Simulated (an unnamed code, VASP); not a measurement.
# Ga2O3 in two plane-wave programs, part 2 of 2

Aim: how closely do two programs agree when they are given the same cell, functional and k mesh? The cell is taken from a series of runs on this material, whose earlier steps may have relaxed, scaled, displaced or heated it; both programs get it as it stands.

VASP 6.6.1 and the unnamed code.

So far: The starting structure; VASP: G0W0 gap, r2SCAN.

## (3) the unnamed code: G0W0 gap, r2SCAN

Level of this step: the unnamed code beside VASP: G0W0 on Kohn-Sham DFT, plane waves, r2SCAN (unnamed code).

The unnamed code runs on its default PAW (the set named soft_2) files.

The same cell, functional and mesh now go to the unnamed code, which takes its cutoff from its data sets.

input.yaml reads:

```yaml
crystal:
  lattice:
    - [2.4986991939, 1.4426246522, 4.4835497685]
    - [-2.4986991939, 1.4426246522, 4.4835497685]
    - [0.0, -2.8852493044, 4.4835497685]
  atoms:
    - { symbol: Ga, position: [0.85558558, 0.85558558, 0.85558558] }
    - { symbol: Ga, position: [0.64441442, 0.64441442, 0.64441442] }
    - { symbol: Ga, position: [0.14441442, 0.14441442, 0.14441442] }
    - { symbol: Ga, position: [0.35558558, 0.35558558, 0.35558558] }
    - { symbol: O, position: [0.75, 0.44683282, 0.05316718] }
    - { symbol: O, position: [0.44683282, 0.05316718, 0.75] }
    - { symbol: O, position: [0.05316718, 0.75, 0.44683282] }
    - { symbol: O, position: [0.25, 0.55316718, 0.94683282] }
    - { symbol: O, position: [0.94683282, 0.25, 0.55316718] }
    - { symbol: O, position: [0.55316718, 0.94683282, 0.25] }
kpoints:
  mp_grid: { grid: [4, 4, 4] }
hamiltonian:
  xc: r2scan
scf:
  occupations: { method: fixed }
gw:
  n_empty_bands: 207
  ecut_chi: 96
  qp_bands: [v3, c3]
  qp_kpoints: band_edges
  screening: { model: contour_deformation }
```

Started as:

```
dft run input.yaml --threads 3 --pin off --max-ram 92160MiB --backend cuda --devices 1 --max-vram 13GiB --events-out ev --progress --plain --runs-dir out
```

Numbers of over 12 decimals in the logs are rounded to 6 here.

The log of the run:

```text
GPUs: using 1 of 1 available (devices: 1).
Engine: dft, x86_64-unknown-linux-gnu
Pseudopotentials: kind: paw
Pseudopotential: Ga, paw, valence charge 13, recommended cutoff 500 eV (meta_gga), Ga.paw
Pseudopotential: O, paw, valence charge 6, recommended cutoff 500 eV (meta_gga), O.paw
Functional definition: r2SCAN
  parameter k0 = 0.174
  parameter k1 = 0.065
  parameter a1 = 4.9479
  exchange = r2scan_x(k0 = k0, k1 = k1, a1 = a1)
  correlation = r2scan_c
device memory: the entry about to start is reckoned to put 3.0 GiB on a device that reports 50.0 GiB free (of which the cap on the GPU budget leaves the run 13.0 GiB)
GPU FFT provider: cuFFT
GPU libraries: cuBLAS 13.8.2, cuFFT 12.4.0, cuSOLVER 12.3.4
Crystal: 10 atoms, lattice volume = 96.971 Å³
Basis set: ecut = 500 eV, 2429 PW (Γ), exchange–correlation on 160×160×160 points (64 copies of the dense FFT grid, shifted against one another)
Bands: 54, of which v1, the nominal top of the filled ones, is band 44 counted from 1 (43 counted from 0)
Symmetry: 12 space group operations
Space group: R-3c (ITA 167), of the structure as read, at distance tolerance 4.6e-5 Å
k-points: 13 of 64
Non-local potential: Ga, projectors of the file, l = 0: 2, l = 1: 2, l = 2: 3, l = 3: 1
Non-local potential: O, projectors of the file, l = 0: 2, l = 1: 2, l = 2: 1
PAW form: soft (Blöchl's): semilocal exchange-correlation on the pseudo side does not see the compensation charge
PAW frozen core: Ga, regenerated for the run's functional (the file was generated under x = pbe(κ = 0.804, μ = 0.219515), c = pbe(β = 0.066725))
PAW frozen core: O, regenerated for the run's functional (the file was generated under x = pbe(κ = 0.804, μ = 0.219515), c = pbe(β = 0.066725))
PAW one-centre angular grid: Ga, 590 points (default); XC on 160 Gauss nodes
PAW one-centre angular grid: O, 302 points (default); XC on 160 Gauss nodes
Initial density: superposition of atomic densities (neutral atoms: chi_scale 0, normalization atom), corrected by the library's trained network
Initial wavefunctions: pseudopotential atomic-orbital guess
GPU buffer pool allocated for 64000 grid points (all kernels)
GPU transforms: local potential and band sums: pruned to the plane-wave sphere, on 40×40×40
Functional: x = r2scan, c = r2scan; τ floored in thin density (d = 2e-4 eV/Å³)
SCF iter   1: F=—  HF=-18577.463277 eV  |F-HF|=—  |Δ(HF+E_count)|=         —  Δρ=1.46e-2  dr2=9.19e-2  dr2_τ=3.84e-1  ethr=1.77e-3  ⟨swp⟩=5.0  Hψ=2244  notcnv=0  defer=103
preconditioner: auto → Resta (q_TF=auto, 2.685 Å⁻¹)  ε∞=4.3  [insulator: Δε(μ)=3.510 eV  Ē_g=19.359 eV  n_scr=26 (ndim 8)  ℏωp=35.4 eV  f_vac=0.016  ε∞_Penn≈4.3]
SCF iter   2: F=—  HF=-18577.661706 eV  |F-HF|=—  |Δ(HF+E_count)|=   1.98e-1  Δρ=7.46e-3  dr2=3.03e-2  dr2_τ=1.04e-3  ethr=1.04e-4  ⟨swp⟩=2.1  Hψ=1419  notcnv=0  defer=104
SCF iter   3: F=—  HF=-18577.661378 eV  |F-HF|=—  |Δ(HF+E_count)|=   3.28e-4  Δρ=3.78e-3  dr2=4.49e-3  dr2_τ=6.52e-4  ethr=3.45e-5  ⟨swp⟩=3.0  Hψ=1232  notcnv=0  defer=104
SCF iter   4: F=—  HF=-18577.660755 eV  |F-HF|=—  |Δ(HF+E_count)|=   6.22e-4  Δρ=5.98e-4  dr2=1.82e-4  dr2_τ=5.96e-5  ethr=5.10e-6  ⟨swp⟩=2.0  Hψ=1168  notcnv=0  defer=104
SCF iter   5: F=—  HF=-18577.660821 eV  |F-HF|=—  |Δ(HF+E_count)|=   6.57e-5  Δρ=1.44e-4  dr2=9.79e-6  dr2_τ=1.48e-6  ethr=2.07e-7  ⟨swp⟩=2.0  Hψ=1220  notcnv=0  defer=69
SCF iter   6: F=—  HF=-18577.660834 eV  |F-HF|=—  |Δ(HF+E_count)|=   1.28e-5  Δρ=1.54e-5  dr2=2.14e-7  dr2_τ=1.34e-8  ethr=1.11e-8  ⟨swp⟩=2.0  Hψ=1220  notcnv=0  defer=56
SCF iter   7: F=-18577.660834 eV  HF=-18577.660834 eV  |F-HF|=2.40e-9  |Δ(HF+E_count)|=   1.14e-7  Δρ=4.84e-6  dr2=2.25e-8  dr2_τ=6.77e-10  ethr=1.14e-10  ⟨swp⟩=10.5  Hψ=2654  notcnv=0
SCF 1 converged in 7 iterations: F = -18577.660834 eV  dr2 = 2.25e-8
  greatest PAW one-centre occupation: 0.997 electrons in one spin orbital (limit 2), on the Ga atom at site 2 (counted from 0), in its partial waves of l = 2
device memory: the entry about to start is reckoned to put 3.6 GiB (of the 3.7 GiB reckoned in all, the device holds 0.1 GiB already) on a device that reports 47.8 GiB free (of which the cap on the GPU budget leaves the run 13.0 GiB)
NSCF: frozen V_eff on 13 k-points
the band table was solved once the SCF had ended and its energy, with any forces and stress, was formed, with the checks that follow a solve (2551 applications of the Hamiltonian). They found nothing against the state; the energy, forces and stress were not computed again (output.eigenvalues in the input reference)
device memory: the entry about to start is reckoned to put 2.6 GiB on a device that reports 48.1 GiB free (of which the cap on the GPU budget leaves the run 13.0 GiB)
NSCF: frozen V_eff on 13 k-points
G₀W₀ screening: q 1/13
[... further progress lines ...]
device memory: the entry about to start is reckoned to put 0.8 GiB on a device that reports 61.5 GiB free (of which the cap on the GPU budget leaves the run 13.0 GiB)
[...]
k-point 1: bands = [... 40 lower, 8.0937, 8.1746, 8.5224, 8.6737, 13.7548, 16.0146, 16.8304, 17.6834, ... 6 higher]
  k-point 2: bands = [... 40 lower, 7.7261, 7.7261, 8.5611, 8.5611, 15.8887, 15.8887, 16.2112, 16.2112, ... 6 higher]
  k-point 12: bands = [... 40 lower, 8.4136, 8.4136, 8.4136, 8.4136, 15.2943, 15.2943, 17.4189, 17.4189, ... 6 higher]
--- G₀W₀: contour deformation, 6 samples at zero and on the imaginary axis and 2 off it, 64 q-points, 207 empty bands' worth ---
  eigenvalues of the whole cell's RPA ε∞ on this k-mesh (on a slab, of 1 + 4πα/V) = 3.7314, 3.8598, 3.8598; static W/v taken at q = 0 is 0.261870
  bands read: the sum over 251 bands ends inside a degenerate multiplet in 4 slots, whose members it reads at an even weight; the widest, k=12: bands 251 to 254 (counted from 1) at 1/4 each
  gw.qp_kpoints: band_edges: 13 of 13 stored k-points solved, in 1 pass; an edge of the gap read off the rows below is read off those points alone
    ik  band        ε_KS         Σx   Σc(E_QP)       V_xc       Z   E_QP_lin       E_QP  E_QP is
     0    42      8.4063   -26.6028     4.4711   -21.8043  0.7884     8.0779     8.0789  root
     0    43      8.4618   -27.0779     4.6056   -22.1039  0.7874     8.0921     8.0934  root
     0    44      8.4618   -27.0779     4.6056   -22.1039  0.7874     8.0921     8.0934  root
     0    45     12.1980   -12.8967    -3.5768   -17.4366  0.8449    13.1659    13.1611  root
     0    46     16.1910   -12.6102    -4.2023   -18.2463  0.8282    17.6407    17.6247  root
     0    47     16.3235    -9.6097    -4.2737   -14.8849  0.8399    17.3324    17.3251  root
     1    42      8.1746   -26.7625     4.5496   -21.8108  0.7876     7.7709     7.7725  root
     1    43      8.5224   -27.2890     4.6620   -22.2322  0.7871     8.1260     8.1275  root
     1    44      8.6737   -27.6484     4.6742   -22.5888  0.7877     8.2868     8.2882  root
     1    45     13.7548   -14.0019    -3.4679   -18.6350  0.8331    14.9280    14.9200  root
     1    46     16.0146   -12.3641    -4.1636   -17.8901  0.8310    17.3907    17.3769  root
     1    47     16.8304   -11.6931    -4.3305   -17.3492  0.8266    18.1707    18.1559  root
     2    42      7.7261   -26.3473     4.7683   -21.0738  0.7825     7.2182     7.2209  root
     2    43      8.5611   -27.6361     4.6804   -22.5443  0.7877     8.1481     8.1497  root
     2    44      8.5611   -27.6361     4.6804   -22.5443  0.7877     8.1481     8.1497  root
     2    45     15.8887   -13.0364    -4.0920   -18.4659  0.8273    17.2400    17.2261  root
     2    46     15.8887   -13.0364    -4.0920   -18.4659  0.8273    17.2400    17.2261  root
     2    47     16.2112   -12.1325    -4.1863   -17.6246  0.8289    17.5304    17.5170  root
     3    42      8.1618   -27.4632     4.6887   -22.2989  0.7870     7.6840     7.6863  root
     3    43      8.4324   -27.0775     4.6609   -22.0145  0.7867     8.0286     8.0302  root
     3    44      8.4846   -27.9093     4.5666   -22.9512  0.7900     8.0916     8.0931  root
     3    45     14.0675   -14.1342    -3.4995   -18.8406  0.8311    15.2834    15.2744  root
     3    46     16.1128   -12.2821    -4.1968   -17.8362  0.8311    17.4839    17.4701  root
     3    47     16.9116   -11.8348    -4.3407   -17.5237  0.8249    18.2756    18.2599  root
[...]
11    46     16.2235   -13.0315    -4.1947   -18.6164  0.8256    17.6293    17.6137  root
    11    47     16.8025   -12.8892    -4.3169   -18.6351  0.8216    18.2495    18.2315  root
    12    42      8.4136   -27.6437     4.6169   -22.6202  0.7885     8.0055     8.0070  root
    12    43      8.4136   -27.6437     4.6169   -22.6202  0.7885     8.0055     8.0070  root
    12    44      8.4136   -27.6437     4.6169   -22.6202  0.7885     8.0055     8.0070  root
    12    45     15.2943   -13.2192    -3.8915   -18.3844  0.8283    16.5799    16.5680  root
    12    46     15.2943   -13.2192    -3.8915   -18.3844  0.8283    16.5799    16.5680  root
    12    47     17.4189   -11.1001    -4.5523   -16.9552  0.8298    18.7363    18.7217  root
```

Elapsed: 27 s, on 1 × NVIDIA H100 80GB HBM3 (shared by up to 6 runs) with 3 threads of AMD EPYC 7R13 (Zen 3), shared host; peak memory 1.5 GiB.

In the SCF lines HF is the Harris–Foulkes energy and dr2 the Hartree energy of the density residual, in eV; the loop may stop once dr2 is under the threshold and the program's other checks hold. Hψ counts applications of the Hamiltonian.

## (4) Side by side

Known differences besides the potentials themselves: VASP keeps PBE cores, the unnamed code makes them for the functional; fixed occupations in the unnamed code, narrow Gaussian smearing in VASP; the cutoff is 500 eV in the unnamed code and 440 eV in VASP; the unnamed code integrates over frequency by contour deformation, VASP on a grid of NOMEGA points; the unnamed code's G0W0 levels solve the quasiparticle equation, VASP's are linearised. Total energies have different zeros and are not compared.

The two programs side by side:

| quantity | unnamed code | VASP | difference |
| --- | --- | --- | --- |
| G0W0 gap on the mesh (eV) | 4.87 | 4.86 | +0.01 |
| Kohn-Sham gap under it (eV) | 3.52 | 3.49 | +0.03 |

## (5) Outcome

```yaml
difference_in_g0w0_gap_on_the_mesh_g0w0_gap_r2scan: 0.0084 eV
```

The difference in G0W0 gap on the mesh is 0.0084 eV (G0W0 gap, r2SCAN). Such differences can come from data sets, numerical settings and the points named under the comparisons, not from the functional's error against experiment.

[Lines on the potential files, build, host, timing and source positions are cut from VASP's logs without a mark.]

[Logs are printed without paths, hosts, clocks, repeated set-up lines and the standing remarks that a program may print on its own settings, such as how far it seeks lower states.]

[Hosts, paths, dates, database ids (printed as entryN), source tags and the programs' standing remarks are cut or masked in the printed files.]
